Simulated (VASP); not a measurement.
# WSe2 monolayer: G0W0 gap of a sheet against vacuum, part 3 of 5

Wanted: the quasiparticle gap of a sheet of WSe2 monolayer, and how far the repeats disturb it.

VASP 6.6.1, plane waves and PAW; the level of theory is named at each step.

So far, gap on the k-mesh (eV): step 4 (empty bands, box 11 Å) 1.54.

## (5) G0W0, box 11 Å, bands in the sums 208

This step: G0W0 on PBE, no spin polarisation; plane waves and PAW (W_sv_GW, Se_GW) (VASP 6.6.1).

G0W0 keeps orbitals and screening fixed and shifts each of the lowest NBANDSGW levels once.

The input, INCAR:

```
SYSTEM = WSe2
PREC = Accurate
ENCUT = 340
ISMEAR = 0
SIGMA = 0.01
LREAL = .FALSE.
GGA = PE
NBANDS = 208
LASPH = .TRUE.
ALGO = EVGW0
NELMGW = 1
ENCUTGW = 90
NOMEGA = 48
PRECFOCK = Fast
NBANDSGW = 24
LWAVE = .FALSE.
LCHARG = .FALSE.
```

The input, POSCAR:

```
WSe2
1.0
    3.3200000000      0.0000000000      0.0000000000
   -1.6600000000      2.8752043406      0.0000000000
    0.0000000000      0.0000000000     11.0000000000
W Se
1 2
Direct
    0.3333333333      0.6666666667      0.5000000000
    0.6666666667      0.3333333333      0.6523179320
    0.6666666667      0.3333333333      0.3476820680
```

The input, KPOINTS:

```
Automatic mesh
0
Gamma
9 9 1
0 0 0
```

The projector-augmented-wave data sets are W_sv_GW and Se_GW (PBE family, release 64).

The run is started by

```sh
> mpirun -np 8 vasp_std
```

The log of the run:

```text
[banner, memory and clock lines left out]
running    8 mpi-ranks, on    1 nodes
 distrk:  each k-point on    8 cores,    1 groups
 distr:  one band on    1 cores,    8 groups

 POSCAR found type information on POSCAR W Se
 POSCAR found :  2 types and       3 ions
 [... a notice as in an earlier step ...]

|                                                                             |
|           W    W    AA    RRRRR   N    N  II  N    N   GGGG   !!!           |
|           W    W   A  A   R    R  NN   N  II  NN   N  G    G  !!!           |
|           W    W  A    A  R    R  N N  N  II  N N  N  G       !!!           |
|           W WW W  AAAAAA  RRRRR   N  N N  II  N  N N  G  GGG   !            |
|           WW  WW  A    A  R   R   N   NN  II  N   NN  G    G                |
|           W    W  A    A  R    R  N    N  II  N    N   GGGG   !!!           |
|                                                                             |
|     The default for ENCUTGWSOFT is different in this version of VASP.       |
|     please manually set ENCUTGWSOFT =90 in the INCAR file.                  |
|                                                                             |

 LDA part: xc-table for (Slater+PW92), standard interpolation
 found WAVECAR, reading the header
 POSCAR, INCAR and KPOINTS ok, starting setup
 FFT: planning ... GRIDC
 FFT: planning ... GRID_SOFT
 FFT: planning ... GRID
 reading WAVECAR
 the WAVECAR file was read successfully
 initial charge from wavefunction
 available memory per node:     33.72 GB, setting MAXMEM to     34532

 The Fermi energy was updated, please check that it is located mid-gap
 values below the HOMO (VB) or above the LUMO (CB) will cause erroneous energies
 E-fermi :   2.2641

 calculate exact exchange contribution
 the WAVEDER file was read successfully
|                                                                             |
|           W    W    AA    RRRRR   N    N  II  N    N   GGGG   !!!           |
|           W    W   A  A   R    R  NN   N  II  NN   N  G    G  !!!           |
|           W    W  A    A  R    R  N N  N  II  N N  N  G       !!!           |
|           W WW W  AAAAAA  RRRRR   N  N N  II  N  N N  G  GGG   !            |
|           WW  WW  A    A  R   R   N   NN  II  N   NN  G    G                |
|           W    W  A    A  R    R  N    N  II  N    N   GGGG   !!!           |
|                                                                             |
|     Automatic setting of frequency mesh for GW failed. Frequency mesh       |
|     properly not suitable for determining QP energies. Consider             |
|     increasing number of kpoints.                                           |
|                                                                             |

energies w=
    0.000    0.000    1.071    0.000    2.138    0.000    3.197    0.000
    4.244    0.000    5.278    0.000    6.295    0.000    7.294    0.000
    8.275    0.000    9.239    0.000   10.186    0.000   11.117    0.000
   12.035    0.000   12.942    0.000   13.839    0.000   14.730    0.000
   15.619    0.000   16.508    0.000   17.400    0.000   18.300    0.000
   19.212    0.000   20.140    0.000   21.089    0.000   22.065    0.000
   23.073    0.000   24.121    0.000   25.216    0.000   26.367    0.000
   27.586    0.000   28.884    0.000   30.276    0.000   31.781    0.000
   33.420    0.000   35.220    0.000   37.215    0.000   39.449    0.000
   41.976    0.000   44.870    0.000   48.226    0.000   52.178    0.000
   56.909    0.000   62.687    0.000   69.912    0.000   79.208    0.000
   91.614    0.000  108.983    0.000  134.989    0.000  178.077    0.000
 responsefunction array rank=     216
 LDA part: xc-table for (Slater+PW92), standard interpolation

 min. memory requirement per mpi rank    209.2 MB, per node   1673.3 MB

 allocating   6 responsefunctions rank=   216
 shmem allocating  48 responsefunctions rank=   216
 response function shared by NCSHMEM nodes    1
 Doing            6  frequencies on each core in blocks of           48
NQ=   1    0.0000    0.0000    0.0000,
|.........|.........|.........|.........|.........|.........|.........|.........
 performed        530000 updates of chi_q(r,r)
 total number of BLAS operations        196.17 Gflops
NQ=   2    0.1111    0.0000    0.0000,
|.........|.........|.........|.........|.........|.........|.........|.........
 performed       1479000 updates of chi_q(r,r)
 total number of BLAS operations        547.41 Gflops
NQ=   3    0.2222    0.0000    0.0000,
|.........|.........|.........|.........|.........|.........|.........|.........
 performed       2428000 updates of chi_q(r,r)
 total number of BLAS operations        892.14 Gflops
NQ=   4    0.3333    0.0000    0.0000,
|.........|.........|.........|.........|.........|.........|.........|.........
 performed       3377000 updates of chi_q(r,r)
 total number of BLAS operations       1208.36 Gflops
NQ=   5    0.4444    0.0000    0.0000,
|.........|.........|.........|.........|.........|.........|.........|.........
 performed       4326000 updates of chi_q(r,r)
 total number of BLAS operations       1488.47 Gflops
NQ=   6    0.1111    0.1111    0.0000,
|.........|.........|.........|.........|.........|.........|.........|.........
 performed       5365000 updates of chi_q(r,r)
 total number of BLAS operations       1844.86 Gflops
NQ=   7    0.2222    0.1111    0.0000,
|.........|.........|.........|.........|.........|.........|.........|.........
 performed       6584000 updates of chi_q(r,r)
 total number of BLAS operations       2254.81 Gflops
NQ=   8    0.3333    0.1111    0.0000,
|.........|.........|.........|.........|.........|.........|.........|.........
 performed       7803000 updates of chi_q(r,r)
 total number of BLAS operations       2641.12 Gflops
NQ=   9    0.4444    0.1111    0.0000,
|.........|.........|.........|.........|.........|.........|.........|.........
 performed       8842000 updates of chi_q(r,r)
 total number of BLAS operations       2973.81 Gflops
NQ=  10    0.2222    0.2222    0.0000,
|.........|.........|.........|.........|.........|.........|.........|.........
 performed       9881000 updates of chi_q(r,r)
 total number of BLAS operations       3323.34 Gflops
NQ=  11    0.3333    0.2222    0.0000,
|.........|.........|.........|.........|.........|.........|.........|.........
 performed      11100000 updates of chi_q(r,r)
 total number of BLAS operations       3725.34 Gflops
NQ=  12    0.3333    0.3333    0.0000,
|.........|.........|.........|.........|.........|.........|.........|.........
 performed      11740000 updates of chi_q(r,r)
 total number of BLAS operations       3938.51 Gflops
 resolving degeneracies of screened two electron integrals

 calculate QP shifts <psi_nk| G(iteration)W_0 |psi_nk>: iteration 1
 entering main loop
```

It took 97 s on 8 MPI ranks of AMD EPYC 9R45, shared host; peak memory 1.9 GiB.

Parts of OUTCAR (step 5):

```text
   k-points           NKPTS =     12   k-points in BZ     NKDIM =     81   number of bands    NBANDS=    208

   NELECT =      26.0000    total number of electrons

 E-fermi :   2.2641

 QP shifts <psi_nk| G(iteration)W_0 |psi_nk>: iteration 1
 for sc-GW calculations column KS-energies equals QP-energies in previous step
 and V_xc(KS)=  KS-energies - (<T + V_ion + V_H > + <T+V_H+V_ion>^1  + <V_x>^1)
 k-point   1 :       0.0000    0.0000    0.0000
  band No.  KS-energies  QP-energies   sigma(KS)   V_xc(KS)     V^pw_x(r,r')   Z            occupation Imag(sigma)
    ...
     10      -0.6361      -1.3890     -12.1929     -11.2261     -14.2144       0.7787       2.0000       0.3943
     11       0.2511      -0.0401     -14.9932     -14.6164     -16.1671       0.7728       2.0000       0.2592
     12       0.2511      -0.0401     -14.9932     -14.6164     -16.1671       0.7728       2.0000       0.2592
     13       1.1740       0.9050     -14.0202     -13.6719     -14.7283       0.7726       2.0000       0.2129
     14       4.3952       5.0613     -13.1724     -14.0286      -9.7334       0.7780       0.0000      -0.3492
     15       4.3952       5.0613     -13.1724     -14.0286      -9.7334       0.7780       0.0000      -0.3492
     16       4.5678       5.2105     -13.1795     -14.0088      -9.6916       0.7750       0.0000      -0.4004
     17       4.5678       5.2105     -13.1795     -14.0088      -9.6916       0.7750       0.0000      -0.4004
    ...

 k-point   2 :       0.1111    0.0000    0.0000
  band No.  KS-energies  QP-energies   sigma(KS)   V_xc(KS)     V^pw_x(r,r')   Z            occupation Imag(sigma)
    ...
     10      -0.6862      -1.0621     -14.6374     -14.1474     -16.4712       0.7672       2.0000       0.3833
     11      -0.0394      -0.3646     -14.8489     -14.4277     -16.1782       0.7718       2.0000       0.2851
     12       0.2981      -0.1837     -13.6293     -13.0108     -15.0749       0.7790       2.0000       0.2832
     13       1.1053       0.8538     -14.2543     -13.9281     -14.9966       0.7713       2.0000       0.2174
     14       3.9050       4.4686     -12.1740     -12.8941      -8.8725       0.7826       0.0000      -0.3445
     15       4.0652       4.7445     -13.1496     -14.0194      -9.6997       0.7811       0.0000      -0.3311
     16       4.3467       4.9739     -13.2405     -14.0504      -9.8189       0.7744       0.0000      -0.3795
     17       4.6940       5.4022     -13.3678     -14.2806      -9.7649       0.7758       0.0000      -0.3822
    ...

[... 7 parts as in an earlier step ...]

[... 8 further parts left out ...]
```

This step gave:

```yaml
quasiparticle_gap_on_the_mesh: 2.296 eV
smallest_direct_quasiparticle_gap_on_the_mesh: 2.296 eV
gap_of_the_starting_orbitals_on_the_mesh: 1.541 eV
```

GW takes the gap from 1.541 to 2.296 eV. The sheet keeps a typed, unrelaxed lattice constant, and the Coulomb interaction between its repeats isn't cut. Spin-orbit coupling is left out. The value holds for 208 bands, ENCUTGW = 90 eV and this mesh, and isn't shown to be converged in them. VASP warns that the automatic setting of its frequency mesh failed and advises more k points, so the value is in doubt.

## (6) Ground state with more vacuum, box 12.5 Å, height 12.5

This step: PBE, no spin polarisation; plane waves and PAW (W_sv_GW, Se_GW) (VASP 6.6.1).

The cell is made 12.5 Å high around the same sheet, and the chain is run again; the band count grows with the volume, so that the sums reach the same energy.

The input, INCAR:

```
SYSTEM = WSe2
PREC = Accurate
ENCUT = 340
EDIFF = 1E-08
NELM = 100
ISMEAR = 0
SIGMA = 0.01
LREAL = .FALSE.
ALGO = Normal
GGA = PE
NBANDS = 19
LASPH = .TRUE.
LORBIT = 11
LWAVE = .TRUE.
LCHARG = .FALSE.
KPAR = 8
```

The input, POSCAR:

```
WSe2
1.0
    3.3200000000      0.0000000000      0.0000000000
   -1.6600000000      2.8752043406      0.0000000000
    0.0000000000      0.0000000000     12.5000000000
W Se
1 2
Direct
    0.3333333333      0.6666666667      0.5000000000
    0.6666666667      0.3333333333      0.6340397802
    0.6666666667      0.3333333333      0.3659602198
```

KPOINTS is that of step 5.

The run is started by

```sh
> mpirun -np 8 vasp_std
```

The log of the run:

```text
[... set-up lines as in an earlier step ...]
 entering main loop
       N       E                     dE             d eps       ncg     rms          rms(c)
DAV:   1     0.173226488862E+03    0.17323E+03   -0.11417E+04   584   0.832E+02
DAV:   2    -0.129836863145E+02   -0.18621E+03   -0.18336E+03   648   0.251E+02
DAV:   3    -0.257440715131E+02   -0.12760E+02   -0.12694E+02   650   0.670E+01
DAV:   4    -0.259767346118E+02   -0.23266E+00   -0.23216E+00   650   0.846E+00
DAV:   5    -0.259815692972E+02   -0.48347E-02   -0.48338E-02   598   0.107E+00    0.709E+01
DAV:   6    -0.240460249751E+02    0.19355E+01   -0.14331E+01   502   0.166E+01    0.676E+01
DAV:   7    -0.240759726650E+02   -0.29948E-01   -0.71441E+00   537   0.114E+01    0.331E+00
DAV:   8    -0.236860242646E+02    0.38995E+00   -0.19097E+00   523   0.626E+00    0.226E+00
DAV:   9    -0.236909743381E+02   -0.49501E-02   -0.84132E-02   535   0.172E+00    0.139E+00
DAV:  10    -0.236895191164E+02    0.14552E-02   -0.41128E-03   574   0.387E-01    0.343E-01
DAV:  11    -0.236883878779E+02    0.11312E-02   -0.12449E-03   591   0.201E-01    0.836E-02
DAV:  12    -0.236881974175E+02    0.19046E-03   -0.35714E-04   586   0.879E-02    0.339E-02
DAV:  13    -0.236883948314E+02   -0.19741E-03   -0.23016E-04   562   0.615E-02    0.213E-01
DAV:  14    -0.236886055478E+02   -0.21072E-03   -0.66615E-05   584   0.480E-02    0.653E-02
DAV:  15    -0.236887020832E+02   -0.96535E-04   -0.17388E-05   559   0.211E-02    0.542E-02
DAV:  16    -0.236887081728E+02   -0.60895E-05   -0.12686E-06   559   0.750E-03    0.709E-03
DAV:  17    -0.236887108531E+02   -0.26803E-05   -0.51873E-07   600   0.359E-03    0.122E-03
DAV:  18    -0.236887122603E+02   -0.14072E-05   -0.22251E-07   612   0.195E-03    0.179E-03
DAV:  19    -0.236887124559E+02   -0.19561E-06   -0.32295E-08   562   0.775E-04    0.112E-03
DAV:  20    -0.236887124799E+02   -0.24016E-07   -0.72076E-09   438   0.422E-04    0.849E-05
DAV:  21    -0.236887124757E+02    0.41650E-08   -0.53886E-10   332   0.139E-04
   1 F= -.23688712E+02 E0= -.23688712E+02  d E =-.888180E-13
 writing wavefunctions
```

Run time: 6.6 s. Hardware: 8 MPI ranks; peak memory 1.3 GiB.

From OUTCAR (step 6):

```text
   ENCUT  =  340.0 eV  24.99 Ry    5.00 a.u.   4.99  4.99 18.79*2*pi/ulx,y,z

   NELECT =      26.0000    total number of electrons

 E-fermi :   0.7468

 k-point     1 :       0.0000    0.0000    0.0000
  band No.  band energies     occupation
    ...
      9      -1.6503      2.00000
     10      -1.4344      2.00000
     11      -0.5417      2.00000
     12      -0.5417      2.00000
     13       0.3884      2.00000
     14       3.6023      0.00000
     15       3.6023      0.00000
     16       3.7749      0.00000
     17       3.7749      0.00000
     18       4.7352      0.00000
    ...

  Total       -0.4982567     -0.4982567     -0.3621709      0.0000000      0.0000000      0.0000000
  in kB       -6.6903209     -6.6903209     -4.8630342      0.0000000      0.0000000      0.0000000
  external PRESSURE =      -6.0812253 kB  Pullay stress =       0.0000000 kB

 POSITION                                       TOTAL-FORCE (eV/Angst)
 -----------------------------------------------------------------------------------
     -0.00000      1.91680      6.25000         0.000000      0.000000      0.000000
      1.66000      0.95840      7.92550        -0.000000     -0.000000      0.074569
      1.66000      0.95840      4.57450        -0.000000     -0.000000     -0.074569
 -----------------------------------------------------------------------------------
    total drift:                                0.000000     -0.000000     -0.000000

  FREE ENERGIE OF THE ION-ELECTRON SYSTEM (eV)
  ---------------------------------------------------
  free  energy   TOTEN  =       -23.6887124757 eV

  energy  without entropy=      -23.6887124757  energy(sigma->0) =      -23.68871248

[... 2 parts as in an earlier step ...]

[... 14 further parts left out ...]
```

Numbers from this step:

```
Fermi energy : 0.7468 eV
```

## (7) Empty bands, box 12.5 Å, height 12.5

The empty bands are made again, for the run that follows.

The input, INCAR:

```
SYSTEM = WSe2
PREC = Accurate
ENCUT = 340
ISMEAR = 0
SIGMA = 0.01
LREAL = .FALSE.
GGA = PE
NBANDS = 232
LASPH = .TRUE.
ALGO = Exact
NELM = 1
LWAVE = .TRUE.
LCHARG = .FALSE.
LOPTICS = .TRUE.
NEDOS = 1000
CSHIFT = 0.1
```

POSCAR is that of step 6.

KPOINTS is that of step 6.

The run is started by

```sh
> mpirun -np 8 vasp_std
```

The log of the run:

```text
[banner, memory and clock lines left out]
running    8 mpi-ranks, on    1 nodes
[...]
[... a notice as in an earlier step ...]

 LDA part: xc-table for (Slater+PW92), standard interpolation
 found WAVECAR, reading the header
  number of bands has changed, file:    19 present:   232
  trying to continue reading WAVECAR, but it might fail
 POSCAR, INCAR and KPOINTS ok, starting setup
[...]
reading WAVECAR
 random initialization beyond band           19
 the WAVECAR file was read successfully
 initial charge from wavefunction
 entering main loop
       N       E                     dE             d eps       ncg     rms          rms(c)
DIA:   1    -0.236887124715E+02   -0.23689E+02    0.00000E+00     0   0.000E+00
   1 F= -.23688712E+02 E0= -.23688712E+02  d E =-.366893-120
 writing wavefunctions
 optical routines
 imaginary and real dielectric function
 recalculating local potential from charge density
 direction            1
 direction            2
 direction            3
```

Run time: 18 s. Hardware: 8 MPI ranks; peak memory 1.8 GiB; 2.1 min of CPU time.

Parts of OUTCAR (step 7):

```text
  Total       -0.4983593     -0.4983593     -0.3623957      0.0000000      0.0000000      0.0000000
  in kB       -6.6916974     -6.6916974     -4.8660533      0.0000000      0.0000000      0.0000000
  external PRESSURE =      -6.0831494 kB  Pullay stress =       0.0000000 kB

 POSITION                                       TOTAL-FORCE (eV/Angst)
 -----------------------------------------------------------------------------------
     -0.00000      1.91680      6.25000         0.000000      0.000000      0.000000
      1.66000      0.95840      7.92550        -0.000000      0.000000      0.074567
      1.66000      0.95840      4.57450        -0.000000     -0.000000     -0.074567
 -----------------------------------------------------------------------------------
    total drift:                                0.000000     -0.000000     -0.000000

  FREE ENERGIE OF THE ION-ELECTRON SYSTEM (eV)
  ---------------------------------------------------
  free  energy   TOTEN  =       -23.6887124715 eV

  energy  without entropy=      -23.6887124715  energy(sigma->0) =      -23.68871247

[... 1 part as in an earlier step ...]

[... 2 further parts left out ...]
[key lines of the parts left out:]
E-fermi :   0.8646
```

WAVECAR now holds 232 bands for 26 electrons.

## Correction: the frequency grid was too coarse

The log of the run of step 5 holds a warning that should have been acted on:

```text
 -----------------------------------------------------------------------------
|                                                                             |
|           W    W    AA    RRRRR   N    N  II  N    N   GGGG   !!!           |
|           W    W   A  A   R    R  NN   N  II  NN   N  G    G  !!!           |
|           W    W  A    A  R    R  N N  N  II  N N  N  G       !!!           |
|           W WW W  AAAAAA  RRRRR   N  N N  II  N  N N  G  GGG   !            |
|           WW  WW  A    A  R   R   N   NN  II  N   NN  G    G                |
|           W    W  A    A  R    R  N    N  II  N    N   GGGG   !!!           |
|                                                                             |
|     Automatic setting of frequency mesh for GW failed. Frequency mesh       |
|     properly not suitable for determining QP energies. Consider             |
|     increasing number of kpoints.                                           |
|                                                                             |
 -----------------------------------------------------------------------------
```

NOMEGA = 48 has to cover frequencies up to 178 eV, and near 10 eV its points are 0.95 eV apart. Its first step, 1.07 eV, is too large beside a starting gap of 1.54 eV. The warning suggests more k points, but the grid itself can be refined on the same mesh. A coarse grid also brings a wide broadening, because the default CSHIFT goes as OMEGAMAX/NOMEGA, and that shifts the quasiparticle levels.

The rerun takes more frequencies, sets the end of the grid's dense part (OMEGAMAX), and fixes CSHIFT so that grid and broadening can be tested one at a time. After a fresh ground state and empty bands, the GW step runs with these changes:

```diff
-NOMEGA = 48
+NOMEGA = 384
+MAXMEM = 1400
+OMEGAMAX = 30
+CSHIFT = 0.2
```

MAXMEM only caps each rank's memory. One finer run alone wouldn't show convergence, so it is part of a series:

| run | NOMEGA | OMEGAMAX (eV) | CSHIFT (eV) | spacing near 10 eV (eV) | grid warning | gap (eV) | wall time |
| --- | --- | --- | --- | --- | --- | --- | --- |
| first run | 48 | default | default | 0.95 | yes | 2.296 | 97 s |
| the same again | 48 | default | default | 0.95 | yes | 2.296 | 2.8 min |
| test | 192 | 30 | 0.4 | 0.29 | no | 2.136 | 3 min |
| test | 192 | 30 | 0.2 | 0.29 | no | 2.131 | 3.4 min |
| rerun | 384 | 30 | 0.2 | 0.15 | no | 2.129 | 3.7 min |

Doubling the grid from 192 to 384 points moves the gap by 2 meV, and the warning is gone. Halving the broadening from 0.4 to 0.2 eV moves it by 5 meV. The rerun is thus converged in the frequency integration to about 0.02 eV. The first run was on 8 MPI ranks of AMD EPYC 9R45 (Zen 5), shared host. The new runs used another build of VASP 6.6.1, on 8 MPI ranks of AMD EPYC (Zen 3) in a virtual machine, shared host.

The quasiparticle gap on this mesh is 2.13 eV, not 2.30 eV: the first grid put it 0.17 eV (8 %) too high. The GW correction to the starting gap is +0.59 eV in place of +0.75 eV. Anything else that rests on VASP's first quasiparticle levels still carries the first grid's error. Convergence in the bands, the response cutoff and the k mesh is a separate matter, which this test doesn't settle.

[end of part 3 of 5]

[Lines on the potential files, build, host, timing and source positions are cut from VASP's logs without a mark.]

[Logs are printed without paths, hosts, clocks, repeated set-up lines and the standing remarks that a program may print on its own settings, such as how far it seeks lower states.]

[Hosts, paths, dates, database ids (printed as entryN), source tags and the programs' standing remarks are cut or masked in the printed files.]

[Pressures printed for these runs are not shown converged in the cutoff: they can be off by several GPa and have the wrong sign.]
